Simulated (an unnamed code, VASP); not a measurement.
**Cross-check of WS2 (Tungstenite) between VASP and the unnamed code**

Aim: how closely do two programs agree when they are given the same cell, functional and k mesh? The cell is taken from a series of runs on this material, whose earlier steps may have relaxed, scaled, displaced or heated it; both programs get it as it stands.

Calculated with the unnamed code; plane waves, with VASP 6.6.1 beside it; G0W0 gap at r2SCAN.

**1. The starting structure**

It takes space group P6_3/mmc (No. 194, hexagonal). The conventional cell has a = 3.180 Å, b = 3.180 Å, c = 12.500 Å, α = 90.00°, β = 90.00°, γ = 120.00°. Nearest to W lie 6 S at 2.41 Å. Nearest to S lie 3 W at 2.41 Å. Farther neighbours and most contacts between anions are not listed.

**2. VASP: G0W0 gap, r2SCAN**

Quasiparticle shifts depend on high empty states and on the cores, so they are the hardest test of two PAW sets.

Lines of VASP's logs that name or quote its potential files are left out.

The run reads the wave functions of an earlier VASP run, which isn't shown here.

File INCAR:

```
SYSTEM = WS2
PREC = Accurate
ENCUT = 340
ISMEAR = 0
SIGMA = 0.01
LREAL = .FALSE.
METAGGA = R2SCAN
LASPH = .TRUE.
NBANDS = 736
ALGO = EVGW0
NELMGW = 1
ENCUTGW = 200
NOMEGA = 64
PRECFOCK = Fast
NBANDSGW = 40
LWAVE = .FALSE.
LCHARG = .FALSE.
```

File POSCAR:

```
WS2
1.0
    3.1800000000      0.0000000000      0.0000000000
   -1.5900000000      2.7539607840      0.0000000000
    0.0000000000      0.0000000000     12.5000000000
W S
2 4
Direct
    0.3333333333      0.6666666667      0.2500000000
    0.6666666667      0.3333333333      0.7500000000
    0.3333333333      0.6666666667      0.6250000000
    0.6666666667      0.3333333333      0.1250000000
    0.3333333333      0.6666666667      0.8750000000
    0.6666666667      0.3333333333      0.3750000000
```

File KPOINTS:

```
Automatic mesh
0
Gamma
6 6 2
0 0 0
```

PAW data sets: W_sv_GW and S_GW (PBE family, release 64).

On the command line:

```
$ mpirun -np 8 vasp_std
```

Numbers of over 12 decimals in the logs are rounded to 6 here.

Log:

```text
[banner, memory and clock lines left out]
running    8 mpi-ranks, on    1 nodes
 distrk:  each k-point on    8 cores,    1 groups
 distr:  one band on    1 cores,    8 groups

 POSCAR found type information on POSCAR W S
 POSCAR found :  2 types and       6 ions
|                                                                             |
|           W    W    AA    RRRRR   N    N  II  N    N   GGGG   !!!           |
|           W    W   A  A   R    R  NN   N  II  NN   N  G    G  !!!           |
|           W    W  A    A  R    R  N N  N  II  N N  N  G       !!!           |
|           W WW W  AAAAAA  RRRRR   N  N N  II  N  N N  G  GGG   !            |
|           WW  WW  A    A  R   R   N   NN  II  N   NN  G    G                |
|           W    W  A    A  R    R  N    N  II  N    N   GGGG   !!!           |
|                                                                             |
|     For optimal performance we recommend to set                             |
|       NCORE = 2 up to number-of-cores-per-socket                            |
|     NCORE specifies how many cores store one orbital (NPAR=cpu/NCORE).      |
|     This setting can greatly improve the performance of VASP for DFT.       |
|     The default, NCORE=1 might be grossly inefficient on modern             |
|     multi-core architectures or massively parallel machines. Do your [...]  |
|     Unfortunately you need to use the default for GW and RPA                |
|     calculations (for HF NCORE is supported but not extensively tested      |
|     yet).                                                                   |
|                                                                             |

|                                                                             |
|               ----> ADVICE to this user running VASP <----                  |
|                                                                             |
|     You enforced a specific xc type in the INCAR file but a different       |
|     [... a line on the potential file left out ...]
|     I HOPE YOU KNOW WHAT YOU ARE DOING!                                     |
|                                                                             |

|                                                                             |
|           W    W    AA    RRRRR   N    N  II  N    N   GGGG   !!!           |
|           W    W   A  A   R    R  NN   N  II  NN   N  G    G  !!!           |
|           W    W  A    A  R    R  N N  N  II  N N  N  G       !!!           |
|           W WW W  AAAAAA  RRRRR   N  N N  II  N  N N  G  GGG   !            |
|           WW  WW  A    A  R   R   N   NN  II  N   NN  G    G                |
|           W    W  A    A  R    R  N    N  II  N    N   GGGG   !!!           |
|                                                                             |
|     The default for ENCUTGWSOFT is different in this version of VASP.       |
|     please manually set ENCUTGWSOFT =200 in the INCAR file.                 |
|                                                                             |

 LDA part: xc-table for (None), standard interpolation
 found WAVECAR, reading the header
 POSCAR, INCAR and KPOINTS ok, starting setup
 FFT: planning ... GRIDC
 FFT: planning ... GRID_SOFT
 FFT: planning ... GRID
 reading WAVECAR
 the WAVECAR file was read successfully
 initial charge from wavefunction

 The Fermi energy was updated, please check that it is located mid-gap
 values below the HOMO (VB) or above the LUMO (CB) will cause erroneous energies
 E-fermi :   7.9387

 calculate exact exchange contribution
 the WAVEDER file was read successfully
|                                                                             |
|           W    W    AA    RRRRR   N    N  II  N    N   GGGG   !!!           |
|           W    W   A  A   R    R  NN   N  II  NN   N  G    G  !!!           |
|           W    W  A    A  R    R  N N  N  II  N N  N  G       !!!           |
|           W WW W  AAAAAA  RRRRR   N  N N  II  N  N N  G  GGG   !            |
|           WW  WW  A    A  R   R   N   NN  II  N   NN  G    G                |
|           W    W  A    A  R    R  N    N  II  N    N   GGGG   !!!           |
|                                                                             |
|     Automatic setting of frequency mesh for GW failed. Frequency mesh       |
|     properly not suitable for determining QP energies. Consider             |
|     increasing number of kpoints.                                           |
|                                                                             |

energies w=
    0.000    0.000    0.849    0.000    1.695    0.000    2.538    0.000
    3.375    0.000    4.205    0.000    5.027    0.000    5.839    0.000
    6.642    0.000    7.433    0.000    8.214    0.000    8.983    0.000
    9.742    0.000   10.491    0.000   11.231    0.000   11.962    0.000
   12.685    0.000   13.402    0.000   14.114    0.000   14.821    0.000
   15.526    0.000   16.229    0.000   16.933    0.000   17.638    0.000
   18.348    0.000   19.063    0.000   19.785    0.000   20.517    0.000
   21.260    0.000   22.018    0.000   22.792    0.000   23.586    0.000
   24.403    0.000   25.246    0.000   26.119    0.000   27.025    0.000
   27.972    0.000   28.962    0.000   30.003    0.000   31.102    0.000
   32.268    0.000   33.508    0.000   34.836    0.000   36.264    0.000
   37.808    0.000   39.488    0.000   41.324    0.000   43.346    0.000
   45.587    0.000   48.090    0.000   50.910    0.000   54.114    0.000
   57.793    0.000   62.064    0.000   67.088    0.000   73.085    0.000
   80.371    0.000   89.410    0.000  100.915    0.000  116.043    0.000
  136.799    0.000  166.992    0.000  214.855    0.000  302.087    0.000
 responsefunction array rank=     728
 LDA part: xc-table for (None), standard interpolation

 allocating   8 responsefunctions rank=   728
 shmem allocating  64 responsefunctions rank=   728
 response function shared by NCSHMEM nodes    1
 Doing            8  frequencies on each core in blocks of           64
NQ=   1    0.0000    0.0000    0.0000,
|.........|.........|.........|.........|.........|.........|.........|.........
 performed       3482000 updates of chi_q(r,r)
 total number of BLAS operations      14163.40 Gflops
NQ=   2    0.1667    0.0000    0.0000,
|.........|.........|.........|.........|.........|.........|.........|.........
 performed       9673000 updates of chi_q(r,r)
 total number of BLAS operations      39060.35 Gflops
NQ=   3    0.3333    0.0000    0.0000,
|.........|.........|.........|.........|.........|.........|.........|.........
 performed      15864000 updates of chi_q(r,r)
 total number of BLAS operations      62777.68 Gflops
NQ=   4    0.5000    0.0000    0.0000,
|.........|.........|.........|.........|.........|.........|.........|.........
 performed      20524000 updates of chi_q(r,r)
 total number of BLAS operations      80941.27 Gflops
NQ=   5    0.1667    0.1667    0.0000,
|.........|.........|.........|.........|.........|.........|.........|.........
 performed      26715000 updates of chi_q(r,r)
 total number of BLAS operations     105908.49 Gflops
NQ=   6    0.3333    0.1667    0.0000,
|.........|.........|.........|.........|.........|.........|.........|.........
 performed      33612000 updates of chi_q(r,r)
 total number of BLAS operations     133334.73 Gflops
NQ=   7    0.3333    0.3333    0.0000,
|.........|.........|.........|.........|.........|.........|.........|.........
 performed      37683000 updates of chi_q(r,r)
 total number of BLAS operations     148573.21 Gflops
NQ=   8    0.0000    0.0000    0.5000,
|.........|.........|.........|.........|.........|.........|.........|.........
 performed      41165000 updates of chi_q(r,r)
 total number of BLAS operations     163177.01 Gflops
NQ=   9    0.1667    0.0000    0.5000,
|.........|.........|.........|.........|.........|.........|.........|.........
 performed      47356000 updates of chi_q(r,r)
 total number of BLAS operations     188568.00 Gflops
NQ=  10    0.3333    0.0000    0.5000,
|.........|.........|.........|.........|.........|.........|.........|.........
 performed      53547000 updates of chi_q(r,r)
 total number of BLAS operations     211875.83 Gflops
NQ=  11    0.5000    0.0000    0.5000,
|.........|.........|.........|.........|.........|.........|.........|.........
 performed      58207000 updates of chi_q(r,r)
 total number of BLAS operations     230353.03 Gflops
NQ=  12    0.1667    0.1667    0.5000,
|.........|.........|.........|.........|.........|.........|.........|.........
 performed      64398000 updates of chi_q(r,r)
 total number of BLAS operations     254621.90 Gflops
NQ=  13    0.3333    0.1667    0.5000,
|.........|.........|.........|.........|.........|.........|.........|.........
 performed      71295000 updates of chi_q(r,r)
 total number of BLAS operations     281198.96 Gflops
NQ=  14    0.3333    0.3333    0.5000,
|.........|.........|.........|.........|.........|.........|.........|.........
 performed      75366000 updates of chi_q(r,r)
 total number of BLAS operations     297250.02 Gflops
 resolving degeneracies of screened two electron integrals

 calculate QP shifts <psi_nk| G(iteration)W_0 |psi_nk>: iteration 1
 entering main loop
```

Parts of OUTCAR (step 2):

```text
ion  position               nearest neighbor table
   1  0.333  0.667  0.250-   4 2.41   6 2.41   4 2.41   6 2.41   4 2.41   6 2.41
   2  0.667  0.333  0.750-   3 2.41   5 2.41   3 2.41   5 2.41   3 2.41   5 2.41
   3  0.333  0.667  0.625-   2 2.41   2 2.41   2 2.41
   4  0.667  0.333  0.125-   1 2.41   1 2.41   1 2.41
   5  0.333  0.667  0.875-   2 2.41   2 2.41   2 2.41
   6  0.667  0.333  0.375-   1 2.41   1 2.41   1 2.41

  LATTYP: Found a hexagonal cell.
 ALAT       =     3.1800000000
 C/A-ratio  =     3.9308176101

 Subroutine GETGRP returns: Found 24 space group operations
 (whereof 12 operations were pure point group operations)

The static configuration has the point symmetry D_3d.
 The point group associated with its full space group is D_6h.

 Found     14 irreducible k-points:

   k-points           NKPTS =     14   k-points in BZ     NKDIM =     72   number of bands    NBANDS=    736

   dimension x,y,z NGX =    20 NGY =   20 NGZ =   80
   dimension x,y,z NGXF=    40 NGYF=   40 NGZF=  160

   ENCUT  =  340.0 eV  24.99 Ry    5.00 a.u.   4.78  4.78 18.79*2*pi/ulx,y,z

   NELECT =      52.0000    total number of electrons

  energy-cutoff  :      340.00
  volume of cell :      109.47
      direct lattice vectors                 reciprocal lattice vectors
     3.180000000  0.000000000  0.000000000     0.314465409  0.181556688  0.000000000
    -1.590000000  2.753960784  0.000000000     0.000000000  0.363113377  0.000000000
     0.000000000  0.000000000 12.500000000     0.000000000  0.000000000  0.080000000

 k-points in reciprocal lattice and weights: Automatic mesh
   0.00000000  0.00000000  0.00000000       0.014
   0.16666667  0.00000000  0.00000000       0.083
   0.33333333  0.00000000  0.00000000       0.083
   0.50000000  0.00000000  0.00000000       0.042
   0.16666667  0.16666667  0.00000000       0.083
   0.33333333  0.16666667  0.00000000       0.167
   0.33333333  0.33333333  0.00000000       0.028
   0.00000000  0.00000000  0.50000000       0.014
   0.16666667  0.00000000  0.50000000       0.083
[...]
0.33333333  0.16666667  0.50000000       0.167
   0.33333333  0.33333333  0.50000000       0.028

 E-fermi :   7.9387

 QP shifts <psi_nk| G(iteration)W_0 |psi_nk>: iteration 1
 for sc-GW calculations column KS-energies equals QP-energies in previous step
 and V_xc(KS)=  KS-energies - (<T + V_ion + V_H > + <T+V_H+V_ion>^1  + <V_x>^1)
 k-point   1 :       0.0000    0.0000    0.0000
  band No.  KS-energies  QP-energies   sigma(KS)   V_xc(KS)     V^pw_x(r,r')   Z            occupation Imag(sigma)
    ...
     23       4.9483       4.6119     -15.8846     -15.4475     -17.2170       0.7696       2.0000       0.2045
     24       5.6524       5.1335     -14.6239     -13.9509     -16.3591       0.7712       2.0000       0.2250
     25       6.2359       5.9522     -14.6692     -14.3014     -15.3814       0.7714       2.0000       0.1616
     26       7.3613       7.1147     -15.7207     -15.4004     -15.9813       0.7697       2.0000       0.1050
     27       9.7572      10.1068     -14.5077     -14.9595     -10.2888       0.7737       0.0000      -0.2483
     28       9.7572      10.1068     -14.5077     -14.9595     -10.2888       0.7737       0.0000      -0.2483
     29       9.7659      10.1091     -14.4408     -14.8842     -10.2112       0.7740       0.0000      -0.2491
     30       9.7659      10.1091     -14.4408     -14.8842     -10.2112       0.7740       0.0000      -0.2491
    ...

 k-point   2 :       0.1667    0.0000    0.0000
  band No.  KS-energies  QP-energies   sigma(KS)   V_xc(KS)     V^pw_x(r,r')   Z            occupation Imag(sigma)
    ...
     23       4.8970       4.4079     -14.5165     -13.8815     -16.3099       0.7703       2.0000       0.2387
     24       5.7475       5.2404     -14.6535     -13.9955     -16.3518       0.7706       2.0000       0.2176
     25       6.1399       5.8717     -15.0285     -14.6798     -15.8427       0.7692       2.0000       0.1701
     26       6.5260       6.2567     -15.3307     -14.9810     -15.9653       0.7700       2.0000       0.1460
     27       9.0667       9.2922     -13.9704     -14.2616     -10.0457       0.7743       0.0000      -0.2291
     28       9.4677       9.7513     -14.5939     -14.9629     -10.6125       0.7686       0.0000      -0.2461
     29       9.6607       9.9898     -14.4450     -14.8673     -10.1016       0.7793       0.0000      -0.2505
     30       9.6659       9.9544     -14.7889     -15.1654     -10.6851       0.7664       0.0000      -0.2623
    ...

 k-point   3 :       0.3333    0.0000    0.0000
  band No.  KS-energies  QP-energies   sigma(KS)   V_xc(KS)     V^pw_x(r,r')   Z            occupation Imag(sigma)
    ...
     23       4.9458       4.4473     -14.6797     -14.0265     -16.6438       0.7631       2.0000       0.2598
     24       4.9631       4.5560     -15.2207     -14.6915     -16.9323       0.7694       2.0000       0.2337
     25       5.3222       5.0170     -14.5491     -14.1539     -15.6816       0.7721       2.0000       0.2136
     26       5.5649       5.2730     -14.8586     -14.4803     -15.9440       0.7715       2.0000       0.2016
     27       9.1637       9.4454     -14.3329     -14.6975     -10.2128       0.7727       0.0000      -0.2485
     28       9.3367       9.6915     -15.4173     -15.8806     -11.1679       0.7657       0.0000      -0.2613
     29       9.4757       9.8298     -15.5476     -16.0112     -11.2394       0.7640       0.0000      -0.2707
     30       9.8801      10.2069     -15.0502     -15.4767     -10.6760       0.7660       0.0000      -0.2960
    ...

 k-point   4 :       0.5000    0.0000    0.0000
  band No.  KS-energies  QP-energies   sigma(KS)   V_xc(KS)     V^pw_x(r,r')   Z            occupation Imag(sigma)
    ...
     23       5.1792       4.7261     -14.7857     -14.1982     -16.5109       0.7714       2.0000       0.2255
     24       5.3440       4.8989     -14.9394     -14.3629     -16.5990       0.7721       2.0000       0.2172
     25       5.6055       5.2214     -14.0883     -13.5953     -15.2985       0.7791       2.0000       0.1973
     26       5.7722       5.4328     -14.5083     -14.0709     -15.6194       0.7760       2.0000       0.1895
     27       9.6782      10.0937     -16.3942     -16.9417     -11.7683       0.7590       0.0000      -0.3033
     28       9.7185      10.1318     -16.4137     -16.9588     -11.7642       0.7582       0.0000      -0.3072
     29      10.0321      10.3932     -15.4874     -15.9609     -10.8419       0.7627       0.0000      -0.3306
     30      10.2501      10.6305     -16.1134     -16.6145     -11.3215       0.7592       0.0000      -0.3550
    ...

[... 4 further parts left out ...]
```

This run has no spin polarisation, so a moment on W, if there is one, isn't seen.

**Rerun on a finer frequency grid**

The log of VASP's run of step 2 holds a warning that should have been acted on:

```text
 -----------------------------------------------------------------------------
|                                                                             |
|           W    W    AA    RRRRR   N    N  II  N    N   GGGG   !!!           |
|           W    W   A  A   R    R  NN   N  II  NN   N  G    G  !!!           |
|           W    W  A    A  R    R  N N  N  II  N N  N  G       !!!           |
|           W WW W  AAAAAA  RRRRR   N  N N  II  N  N N  G  GGG   !            |
|           WW  WW  A    A  R   R   N   NN  II  N   NN  G    G                |
|           W    W  A    A  R    R  N    N  II  N    N   GGGG   !!!           |
|                                                                             |
|     Automatic setting of frequency mesh for GW failed. Frequency mesh       |
|     properly not suitable for determining QP energies. Consider             |
|     increasing number of kpoints.                                           |
|                                                                             |
 -----------------------------------------------------------------------------
```

The input set NOMEGA = 64 and nothing else about the grid, which reaches 302 eV with a spacing of 0.75 eV near 10 eV. Its first step, 0.85 eV, is too large beside a starting gap of 1.15 eV. The warning suggests more k points, but the grid itself can be refined on the same mesh. Unless CSHIFT is set, fewer frequencies also mean a wider broadening of the response, and a wide broadening shifts the quasiparticle levels.

The rerun takes more frequencies, sets the end of the grid's dense part (OMEGAMAX), and fixes CSHIFT so that grid and broadening can be tested one at a time. After a fresh ground state and empty bands, the GW step runs with these changes:

```diff
-NOMEGA = 64
+NOMEGA = 384
+MAXMEM = 1400
+OMEGAMAX = 30
+CSHIFT = 0.2
```

MAXMEM only caps each rank's memory. Started by `mpirun -np 32 vasp_std`, it gives these band edges in OUTCAR:

```text
 k-point   1 :       0.0000    0.0000    0.0000
  band No.  KS-energies  QP-energies   sigma(KS)   V_xc(KS)     V^pw_x(r,r')   Z            occupation Imag(sigma)
    ...
     26       7.3613       7.1398     -15.6912     -15.4004     -15.9813       0.7619       2.0000       0.0007
    ...
 k-point   5 :       0.1667    0.1667    0.0000
  band No.  KS-energies  QP-energies   sigma(KS)   V_xc(KS)     V^pw_x(r,r')   Z            occupation Imag(sigma)
    ...
     27       8.5160       8.6713     -13.7693     -13.9701      -9.9375       0.7733       0.0000      -0.0468
```

All runs of the test:

| run | NOMEGA | OMEGAMAX (eV) | CSHIFT (eV) | spacing near 10 eV (eV) | grid warning | gap (eV) |
| --- | --- | --- | --- | --- | --- | --- |
| first run | 64 | default | default | 0.75 | yes | 1.635 |
| the same again | 64 | default | default | 0.75 | yes | 1.635 |
| test | 192 | 30 | 0.4 | 0.30 | no | 1.545 |
| test | 192 | 30 | 0.2 | 0.30 | no | 1.537 |
| rerun | 384 | 30 | 0.2 | 0.15 | no | 1.532 |

Doubling the grid from 192 to 384 points moves the gap by 6 meV, and the warning is gone. Halving the broadening from 0.4 to 0.2 eV moves it by 8 meV. So the frequency integration is now good to about 0.02 eV. Differences are taken before rounding. The first run was on 8 MPI ranks of AMD EPYC 7R43 (Zen 3), shared host. The new runs used another build of VASP 6.6.1, on 32 MPI ranks of AMD EPYC (Zen 4) in a virtual machine, shared host.

The quasiparticle gap on this mesh is 1.53 eV, not 1.64 eV: the first grid put it 0.10 eV (7 %) too high. The smallest direct gap goes from 2.41 to 2.31 eV. Anything else that rests on VASP's first quasiparticle levels still carries the first grid's error. The reruns keep the bands, response cutoff and k mesh of the first, so they say nothing about convergence in those.

(Part 1 of 2 ends here.)

[Lines on the potential files, build, host, timing and source positions are cut from VASP's logs without a mark.]

[Logs are printed without paths, hosts, clocks, repeated set-up lines and the standing remarks that a program may print on its own settings, such as how far it seeks lower states.]

[Hosts, paths, dates, database ids (printed as entryN), source tags and the programs' standing remarks are cut or masked in the printed files.]
